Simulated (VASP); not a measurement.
# InTe4 (P4/mmm) in VASP: a series of runs

InTe4 is run at these levels: PBE; tasks: relaxation of cell and atoms, single point.

Everything below comes from runs of VASP 6.6.1. Logs are shortened: lines on timing, memory, paths and dates and some standing lists are left out, and cuts for length are marked.

## Step 1: The cell of the first run

Symmetry: P4/mmm, No. 123, tetragonal system. Conventional cell: a = 4.382 Å, b = 4.382 Å, c = 8.853 Å, α = 90.00°, β = 90.00°, γ = 90.00°. In (site symmetry 4/mmm) has 10 Te at 3.25 to 4.38 Å and 4 In at 4.38 Å within 4.4 Å. Within 3.3 Å of Te (site symmetry 4mm) lie 5 Te at 2.35 to 3.10 Å and 1 In at 3.25 Å. Within 3.5 Å of Te (site symmetry 4mm) lie 5 Te at 2.66 to 3.10 Å.

The cell was generated, and may not be a known phase.

## Step 2: Relaxation of cell and atoms, PBE

INCAR reads:

```
SYSTEM = InTe4
  PREC = Accurate
  ENCUT = 600
  EDIFF = 1E-6
  ISMEAR = 0
  SIGMA = 0.1
  LREAL = .False.
  LASPH = .True.
  NELM = 80
  ALGO = Normal
  ISIF = 3
  LWAVE = .False.
  LCHARG = .False.
  GGA = PE
  IBRION = 2
  NSW = 90
  EDIFFG = -0.04
```

KPOINTS reads:

```
regular mesh
0
Gamma
  4 4 2
  0 0 0
```

POSCAR reads:

```
InTe4
1.0
    4.3819805500      0.0000000000      0.0000000000
    0.0000000000      4.3819805500      0.0000000000
    0.0000000000      0.0000000000      8.8531901500
In Te
1 4
Direct
    0.5000000000      0.5000000000      0.5000000000
    0.5000000000      0.5000000000      0.8671892100
    0.5000000000      0.5000000000      0.1328107900
    0.0000000000      0.0000000000      0.1503115300
    0.0000000000      0.0000000000      0.8496884700
```

Potentials or basis: VASP PAW PBE potentials, release 64 (In_d, Te).

Run with:

```bash
> cat potpaw_PBE.64/In_d/POTCAR potpaw_PBE.64/Te/POTCAR > POTCAR
> mpirun -np 1 vasp_std > vasp.out
```

OUTCAR:

```text
SYSTEM = InTe4
   PREC = Accurate
   ENCUT = 600
   EDIFF = 1E-6
   ISMEAR = 0
   LREAL = .False.
   LASPH = .True.
   NELM = 80
   ISIF = 3
   GGA = PE
   IBRION = 2
   NSW = 90
   EDIFFG = -0.04

 ion  position               nearest neighbor table
   1  0.500  0.500  0.500-   2 3.25   3 3.25
   2  0.500  0.500  0.867-   3 2.35   5 3.10   5 3.10   5 3.10   5 3.10   1 3.25
   3  0.500  0.500  0.133-   2 2.35   4 3.10   4 3.10   4 3.10   4 3.10   1 3.25
   4  0.000  0.000  0.150-   5 2.66   3 3.10   3 3.10   3 3.10   3 3.10
   5  0.000  0.000  0.850-   4 2.66   2 3.10   2 3.10   2 3.10   2 3.10

  LATTYP: Found a simple tetragonal cell.
 ALAT       =     4.3819805500
 C/A-ratio  =     2.0203627216

  Lattice vectors:

 A1 = (   4.3819805500,   0.0000000000,   0.0000000000)
 A2 = (   0.0000000000,   4.3819805500,   0.0000000000)
 A3 = (   0.0000000000,   0.0000000000,   8.8531901500)

Analysis of symmetry for initial positions (statically):
=====================================================================
 Subroutine PRICEL returns:
 Original cell was already a primitive cell.

 Routine SETGRP: Setting up the symmetry group for a
 simple tetragonal supercell.

 Subroutine GETGRP returns: Found 16 space group operations
 (whereof 16 operations were pure point group operations)
 out of a pool of 16 trial point group operations.

The static configuration has the point symmetry D_4h.

Analysis of symmetry for dynamics (positions and initial velocities):
=====================================================================
 Subroutine PRICEL returns:
 Original cell was already a primitive cell.

 Routine SETGRP: Setting up the symmetry group for a
 simple tetragonal supercell.

 Subroutine GETGRP returns: Found 16 space group operations
 (whereof 16 operations were pure point group operations)
 out of a pool of 16 trial point group operations.

The dynamic configuration has the point symmetry D_4h.

 Subroutine INISYM returns: Found 16 space group operations
 (whereof 16 operations are pure point group operations),
 and found     1 'primitive' translations

----------------------------------------------------------------------------------------

                                     Primitive cell

  volume of cell :     169.9968

  direct lattice vectors                    reciprocal lattice vectors
     4.381980550  0.000000000  0.000000000     0.228207311  0.000000000  0.000000000
     0.000000000  4.381980550  0.000000000     0.000000000  0.228207311  0.000000000
     0.000000000  0.000000000  8.853190150     0.000000000  0.000000000  0.112953634

  length of vectors
     4.381980550  4.381980550  8.853190150     0.228207311  0.228207311  0.112953634

  position of ions in fractional coordinates (direct lattice)
     0.500000000  0.500000000  0.500000000
     0.500000000  0.500000000  0.867189210
     0.500000000  0.500000000  0.132810790
     0.000000000  0.000000000  0.150311530
     0.000000000  0.000000000  0.849688470

  ion indices of the primitive-cell ions
   primitive index   ion index
                 1           1
                 2           2
                 3           3
                 4           4
                 5           5

----------------------------------------------------------------------------------------

 KPOINTS: regular mesh

Automatic generation of k-mesh.
 Grid dimensions read from file:
 generate k-points for:    4    4    2

 Generating k-lattice:

  Cartesian coordinates                     Fractional coordinates (reciprocal lattice)
     0.057051828  0.000000000  0.000000000     0.250000000  0.000000000  0.000000000
     0.000000000  0.057051828  0.000000000     0.000000000  0.250000000  0.000000000
     0.000000000  0.000000000  0.056476817     0.000000000  0.000000000  0.500000000

  Length of vectors
     0.057051828  0.057051828  0.056476817

  Shift w.r.t. Gamma in fractional coordinates (k-lattice)
     0.000000000  0.000000000  0.000000000

 Subroutine IBZKPT returns following result:
 ===========================================

 Found     12 irreducible k-points:

 Following reciprocal coordinates:
            Coordinates               Weight
  0.000000  0.000000  0.000000      1.000000
  0.250000  0.000000  0.000000      4.000000
  0.500000  0.000000  0.000000      2.000000
  0.250000  0.250000  0.000000      4.000000
  0.500000  0.250000  0.000000      4.000000
  0.500000  0.500000  0.000000      1.000000
  0.000000  0.000000  0.500000      1.000000
  0.250000  0.000000  0.500000      4.000000
  0.500000  0.000000  0.500000      2.000000
  0.250000  0.250000  0.500000      4.000000
  0.500000  0.250000  0.500000      4.000000
  0.500000  0.500000  0.500000      1.000000
   k-points           NKPTS =     12   k-points in BZ     NKDIM =     12   number of bands    NBANDS=     22
   number of dos      NEDOS =    301   number of ions     NIONS =      5
   total plane-waves  NPLWV =  93312
[... 73 lines left out ...]

 k-point     1 :       0.0000    0.0000    0.0000
  band No.  band energies     occupation
      1      -9.3178      2.00000
      2      -8.7078      2.00000
      3      -8.6810      2.00000
      4      -8.6630      2.00000
      5      -8.6563      2.00000
      6      -8.6563      2.00000
[... 14 lines left out ...]
     21       8.8108      0.00000
     22       8.8108      0.00000
[... 373 lines left out ...]
 POSITION                                       TOTAL-FORCE (eV/Angst)
 -----------------------------------------------------------------------------------
      2.28010      2.28010      4.94448         0.000000      0.000000      0.000000
      2.28010      2.28010      8.32898        -0.000000     -0.000000     -0.112577
      2.28010      2.28010      1.55998         0.000000      0.000000      0.112577
      0.00000      0.00000      1.54765         0.000000      0.000000      0.289493
      0.00000      4.56019      8.34132         0.000000     -0.000000     -0.289493
 -----------------------------------------------------------------------------------
    total drift:                                0.000000      0.000000      0.000000

  FREE ENERGIE OF THE ION-ELECTRON SYSTEM (eV)
  ---------------------------------------------------
  free  energy   TOTEN  =       -14.2024089919 eV

  energy  without entropy=      -14.1750093293  energy(sigma->0) =      -14.18870916

[... ionic steps 4 to 22 ...]

--------------------------------------- Ionic step       23  -------------------------------------------

 number of electron      36.9999996 magnetization

------------------------ aborting loop because EDIFF is reached ----------------------------------------

  FORCE on cell =-STRESS in cart. coord.  units (eV):
  Direction    XX          YY          ZZ          XY          YZ          ZX
  --------------------------------------------------------------------------------------
  -------------------------------------------------------------------------------------
  Total        0.0589053      0.0589053     -0.0987391      0.0000000      0.0000000      0.0000000
  in kB        0.5172555      0.5172555     -0.8670414      0.0000000      0.0000000      0.0000000
  external PRESSURE =       0.0558232 kB  Pullay stress =       0.0000000 kB

 VOLUME and BASIS-vectors are now :
 -----------------------------------------------------------------------------
  energy-cutoff  :      600.00
  volume of cell :      182.46
      direct lattice vectors                 reciprocal lattice vectors
     4.401852619 -0.000000000 -0.000000000     0.227177074  0.000000000  0.000000000
     0.000000000  4.401852619 -0.000000000     0.000000000  0.227177074 -0.000000000
    -0.000000000  0.000000000  9.416487738     0.000000000  0.000000000  0.106196708
[... 40 lines left out ...]
 POSITION                                       TOTAL-FORCE (eV/Angst)
 -----------------------------------------------------------------------------------
      2.20099      2.20099      4.68694        -0.000000     -0.000000      0.000000
      2.20099      2.20099      7.68990        -0.000000      0.000000      0.042699
      2.20099      2.20099      1.68397         0.000000     -0.000000     -0.042699
     -0.00000      0.00000      2.09618         0.000000     -0.000000     -0.007715
     -0.00000      0.00000      7.27769        -0.000000      0.000000      0.007715
 -----------------------------------------------------------------------------------
    total drift:                                0.000000      0.000000      0.000000

  FREE ENERGIE OF THE ION-ELECTRON SYSTEM (eV)
  ---------------------------------------------------
  free  energy   TOTEN  =       -14.9217140372 eV

  energy  without entropy=      -14.9180637723  energy(sigma->0) =      -14.91988890

--------------------------------------- Ionic step       25  -------------------------------------------

 number of electron      36.9999995 magnetization

 Free energy of the ion-electron system (eV)
  ---------------------------------------------------
  ext. energy  EPLUGINS =         0.00000000
  ---------------------------------------------------
  free energy    TOTEN  =       -14.92211015 eV

  energy without entropy =      -14.91843887  energy(sigma->0) =      -14.92027451

 E-fermi :   5.2578     XC(G=0):  -8.6876

 val. band max:        4.9948478636   @ k =   0.2500   0.2500   0.0000
 cond. band min:       5.2586286120   @ k =   0.5000   0.5000   0.0000
 fundamental gap:      0.2637807484
 Fermi energy:         5.2578170908

 k-point     1 :       0.0000    0.0000    0.0000
  band No.  band energies     occupation
      1      -9.7561      2.00000
      2      -9.7302      2.00000
      3      -9.7257      2.00000
      4      -9.6524      2.00000
      5      -9.6524      2.00000
      6      -7.9676      2.00000
[... 14 lines left out ...]
     21       7.4487      0.00000
     22       7.4487      0.00000
[... 295 lines left out ...]
 POSITION                                       TOTAL-FORCE (eV/Angst)
 -----------------------------------------------------------------------------------
      2.20269      2.20269      4.69856         0.000000     -0.000000      0.000000
      2.20269      2.20269      7.71485         0.000000     -0.000000     -0.007857
      2.20269      2.20269      1.68227        -0.000000      0.000000      0.007857
     -0.00000      0.00000      2.10047         0.000000     -0.000000     -0.018822
     -0.00000      0.00000      7.29665        -0.000000      0.000000      0.018822
 -----------------------------------------------------------------------------------
    total drift:                                0.000000      0.000000      0.000000

  FREE ENERGIE OF THE ION-ELECTRON SYSTEM (eV)
  ---------------------------------------------------
  free  energy   TOTEN  =       -14.9221101534 eV

  energy  without entropy=      -14.9184388667  energy(sigma->0) =      -14.92027451

 reached required accuracy - stopping structural energy minimisation
```

Wall time 38 min (1 thread of Intel Xeon 8259CL, shared host); peak memory 0.34 GiB.

Results:

```
Free energy                           : -14.9221 eV
Relaxed volume                        : 36.47 Å³/atom
Relaxed cell                          : a = 4.405 Å, b = 4.405 Å, c = 9.397 Å, α = 90.00°, β = 90.00°, γ = 90.00°
Space group after relaxing (to 0.1 Å) : P4/mmm (No. 123)
Energy gained by relaxing             : 645.4 meV/atom
Ionic steps                           : 25
Pressure after relaxing               : -0.1 GPa
Largest force after relaxing          : 0.019 eV/Å
```

Forces on the atoms (eV/Å):
```
In   0.000  0.000  0.000
Te   0.000  0.000 -0.008
Te   0.000  0.000  0.008
Te   0.000  0.000 -0.019
Te   0.000  0.000  0.019
```

Step by step:
```csv
step,energy change (eV),largest force (eV/Å),pressure (GPa),volume (Å³)
1,0.0000,7.5117,12.38,170.00
2,-1.9605,0.4696,-4.06,241.84
3,-2.5073,0.2895,-1.46,205.64
4,-2.5247,0.2883,-1.15,203.49
5,-2.5351,0.5549,0.00,197.23
6,-2.5396,0.4065,-0.43,199.37
7,-2.5393,0.4457,-0.31,198.75
8,-2.5879,0.4038,-0.22,196.88
9,-2.6539,0.6642,0.21,191.59
10,-2.6823,0.5869,0.14,191.00
11,-2.7231,0.4161,0.05,189.23
12,-2.7250,0.4299,0.05,188.86
13,-2.7503,0.4890,-0.06,188.97
14,-2.8377,0.6606,-0.41,189.24
15,-2.9292,0.5586,-0.75,189.65
16,-2.9513,0.6204,-0.47,188.00
17,-2.9748,0.7486,0.29,184.44
18,-3.0175,0.6914,0.33,183.94
19,-3.1257,0.4264,0.44,182.47
20,-3.1966,0.1239,0.97,179.56
21,-3.1970,0.2024,-0.87,186.84
22,-3.2213,0.1554,-0.05,183.13
23,-3.2249,0.1078,0.01,182.46
24,-3.2266,0.0427,0.09,181.64
25,-3.2270,0.0188,-0.06,182.37
```

Final structure:
```cif
data_structure
_symmetry_space_group_name_H-M 'P 1'
_symmetry_Int_Tables_number 1
_cell_length_a 4.4054
_cell_length_b 4.4054
_cell_length_c 9.3971
_cell_angle_alpha 90.000
_cell_angle_beta 90.000
_cell_angle_gamma 90.000
_cell_volume 182.37
loop_
_atom_site_label
_atom_site_type_symbol
_atom_site_fract_x
_atom_site_fract_y
_atom_site_fract_z
_atom_site_occupancy
In1 In 0.50000 0.50000 0.50000 1
Te1 Te 0.50000 0.50000 0.82098 1
Te2 Te 0.50000 0.50000 0.17902 1
Te3 Te 0.00000 0.00000 0.22352 1
Te4 Te 0.00000 0.00000 0.77648 1
```

Levels at points of the mesh, in eV from the Fermi level:
| k point | band 15 | band 16 | band 17 | band 18 | band 19 | band 20 | band 21 | band 22 |
| --- | --- | --- | --- | --- | --- | --- | --- | --- |
| (0.00, 0.00, 0.00) | -3.21 | -2.34 | -1.16 | 0.45 | 1.70 | 1.70 | 2.19 | 2.19 |
| (0.50, 0.00, 0.00) | -1.84 | -1.79 | -1.77 | -1.75 | -1.61 | -1.23 | -1.13 | -0.74 |
| (0.50, 0.50, 0.00) | -2.11 | -1.82 | -1.29 | -0.85 | 0.00 | 0.00 | 2.91 | 2.91 |
| (0.00, 0.00, 0.50) | -3.74 | -0.95 | -0.73 | 0.54 | 1.79 | 1.79 | 2.13 | 2.13 |
| (0.50, 0.00, 0.50) | -1.84 | -1.75 | -1.63 | -1.47 | -1.41 | -1.38 | -1.27 | 0.68 |
| (0.50, 0.50, 0.50) | -3.80 | -1.82 | -1.28 | 0.32 | 0.32 | 0.99 | 1.93 | 1.93 |

Caveat: the highest band isn't always empty, so the run may have too few bands; spin-orbit coupling is left out, which moves the levels of the heavy elements.

## Step 3: Single point, PBE

This run uses another cell than the first one, of 40.04 Å³/atom.

INCAR reads:

```
PREC = Accurate
ENCUT = 520
EDIFF = 1E-6
ISMEAR = 0
SIGMA = 0.1
LREAL = False
LASPH = True
NELM = 60
ALGO = Normal
ISIF = 2
LWAVE = False
LCHARG = False
GGA = PE
NBANDS = 26
```

KPOINTS reads:

```
Automatic mesh
0
Gamma
  8 8 4
```

POSCAR reads:

```
InTe4
1.0
    4.2394757341      0.0000000000      0.0000000000
    0.0000000000      4.2394757341      0.0000000000
    0.0000000000      0.0000000000     11.1400855673
In Te
1 4
Direct
    0.5000000000      0.5000000000      0.5000000000
    0.5000000000      0.5000000000      0.8006903545
    0.5000000000      0.5000000000      0.1993096455
    0.0000000000      0.0000000000      0.2615138438
    0.0000000000      0.0000000000      0.7384861562
```

Potentials or basis: VASP PAW PBE potentials, release 64 (In_d, Te).

Run with:

```bash
> cat potpaw_PBE.64/In_d/POTCAR potpaw_PBE.64/Te/POTCAR > POTCAR
> mpirun -np 1 vasp_std > vasp.out
```

Run time: 6.6 min. Hardware: 1 thread of Intel Xeon 8259CL, shared host; peak memory 0.4 GiB.

It converged, with:

```
Free energy            : -14.7566 eV
Pressure               : 0.0 GPa
Largest force          : 0.004 eV/Å
Band gap on the k mesh : zero (an odd number of electrons rules out a gap without spin polarisation)
```

Forces on the atoms (eV/Å):
```
In   0.000  0.000  0.000
Te   0.000  0.000 -0.002
Te   0.000  0.000  0.002
Te   0.000  0.000 -0.004
Te   0.000  0.000  0.004
```

Levels at points of the mesh, in eV from the Fermi level:
| k point | band 16 | band 17 | band 18 | band 19 | band 20 | band 21 |
| --- | --- | --- | --- | --- | --- | --- |
| (0.00, 0.00, 0.00) | -2.02 | -0.36 | 0.15 | 2.21 | 2.21 | 2.52 |
| (0.50, 0.00, 0.00) | -1.41 | -1.39 | -1.33 | -0.86 | -0.27 | -0.23 |
| (0.50, 0.50, 0.00) | -1.71 | -1.32 | -0.80 | 0.12 | 0.12 | 2.31 |
| (0.00, 0.00, 0.50) | -1.48 | -0.33 | -0.03 | 2.30 | 2.30 | 2.43 |
| (0.50, 0.00, 0.50) | -1.40 | -1.38 | -1.36 | -0.81 | -0.38 | -0.16 |
| (0.50, 0.50, 0.50) | -1.62 | -1.42 | -0.21 | 0.18 | 0.18 | 1.96 |

Caveat: spin-orbit coupling is left out, which moves the levels of the heavy elements; this functional lacks dispersion, which binds layers or chains, so the pressure and a relaxed spacing across them are unreliable; an odd number of electrons without spin polarisation forces a metal; a magnetic or distorted state may lie lower.

## Step 4: Single point, PBE

This run uses another cell than the first one, of 40.77 Å³/atom.

Edit INCAR of step 3 so:

```diff
@@ -2,3 +2,3 @@
 ENCUT = 520
-EDIFF = 1E-6
+EDIFF = 1E-7
 ISMEAR = 0
```

KPOINTS reads:

```
Automatic mesh
0
Gamma
  10 10 4
```

POSCAR reads:

```
InTe4
1.0
    4.2391504603      0.0000000000      0.0000000000
    0.0000000000      4.2391504603      0.0000000000
    0.0000000000      0.0000000000     11.3442656548
In Te
1 4
Direct
    0.5000000000      0.5000000000      0.5000000000
    0.5000000000      0.5000000000      0.7954559431
    0.5000000000      0.5000000000      0.2045440569
    0.0000000000      0.0000000000      0.2643384790
    0.0000000000      0.0000000000      0.7356615210
```

Run with:

```bash
> cat potpaw_PBE.64/In_d/POTCAR potpaw_PBE.64/Te/POTCAR > POTCAR
> mpirun -np 1 vasp_std > vasp.out
```

Run time: 11 min. Hardware: 1 thread of Intel Xeon 8259CL, shared host; peak memory 0.47 GiB.

It converged, with:

- Free energy: -14.8003 eV
- Pressure: 0.0 GPa
- Largest force: 0.003 eV/Å
- Band gap on the k mesh: zero (an odd number of electrons rules out a gap without spin polarisation)

Forces on the atoms (eV/Å):
```
In   0.000  0.000  0.000
Te   0.000  0.000 -0.003
Te   0.000  0.000  0.003
Te   0.000  0.000 -0.003
Te   0.000  0.000  0.003
```

Levels at points of the mesh, in eV from the Fermi level:
```csv
k point,band 16,band 17,band 18,band 19,band 20,band 21
"(0.00, 0.00, 0.00)",-1.96,-0.27,0.16,2.28,2.28,2.56
"(0.50, 0.00, 0.00)",-1.38,-1.38,-1.32,-0.82,-0.24,-0.21
"(0.50, 0.50, 0.00)",-1.65,-1.29,-0.70,0.17,0.17,2.35
"(0.00, 0.00, 0.50)",-1.53,-0.22,-0.01,2.35,2.35,2.49
"(0.50, 0.00, 0.50)",-1.38,-1.35,-1.35,-0.79,-0.35,-0.14
"(0.50, 0.50, 0.50)",-1.59,-1.37,-0.24,0.22,0.22,2.07
```

Caveat: spin-orbit coupling is left out, which moves the levels of the heavy elements; this functional lacks dispersion, which binds layers or chains, so the pressure and a relaxed spacing across them are unreliable; an odd number of electrons without spin polarisation forces a metal; a magnetic or distorted state may lie lower.

## Step 5: Overview

```tsv
task	cell	k mesh	cutoff (eV)	gap on the mesh (eV)	pressure (GPa)
relaxation of cell and atoms	relaxed from a = 4.382, b = 4.382, c = 8.853 Å, 5 atoms, atomic positions A	4 × 4 × 2	600	-	-0.1
single point	a = 4.239, b = 4.239, c = 11.140 Å, 5 atoms, atomic positions B	8 × 8 × 4	520	none	0.0
single point	a = 4.239, b = 4.239, c = 11.344 Å, 5 atoms, atomic positions C	10 × 10 × 4	520	none	0.0
```

Alike in all rows: level PBE; potentials or basis VASP PAW PBE potentials, release 64 (In_d, Te); no spin polarisation; smearing gaussian 0.1 eV.

Caveats: spin-orbit coupling is left out, which moves the levels of the heavy elements; this functional lacks dispersion, which binds layers or chains, so the pressure and a relaxed spacing across them are unreliable (at least some runs); an odd number of electrons without spin polarisation forces a metal (at least some runs); a magnetic or distorted state may lie lower (at least some runs); the highest band isn't always empty, so the run may have too few bands (at least some runs).

Total energies depend on the potentials used, so only differences within one code and one set of settings carry meaning.

The gap in the log of VASP goes by the Fermi energy; the results here count the filled bands.

A closer look at the VASP input:

There is a warning in the output of one of the VASP runs behind these results (InTe4, PBE, 4×4×2 mesh):

```
Your highest band is occupied at some k-points! Unless you are
performing a calculation for an insulator or semiconductor, without
unoccupied bands, you have included TOO FEW BANDS!! Please increase
the parameter NBANDS in file INCAR to ensure that the highest band
is unoccupied at all k-points. It is always recommended to include
a few unoccupied bands to accelerate the convergence of
molecular-dynamics runs (even for insulators or semiconductors),
since the presence of unoccupied bands improves wavefunction
prediction and helps to suppress 'band-crossings'.
```

With 22 bands the highest one wasn't always empty. A run without an empty band can't tell whether further states should be occupied, and if they should, its results are off.

The run was repeated with this line in the INCAR, all else as before:

```
NBANDS = 31
```

The warning no longer appears.

|  | first run | second run |
| --- | --- | --- |
| energy per atom, σ → 0 (eV) | -2.9841 | -2.9839 |
| relaxed volume per atom (Å³) | 36.47 | 36.54 |
| relaxed length of the first cell vector (Å) | 4.405 | 4.408 |
| relaxed length of the third cell vector (Å) | 9.397 | 9.405 |

Here the values hardly move, which could only be known by checking.

Both runs used VASP 6.6.1, the later one in a build with local bug fixes. The second took 11 min on one core of an Intel Xeon 6975P-C, on a shared host.
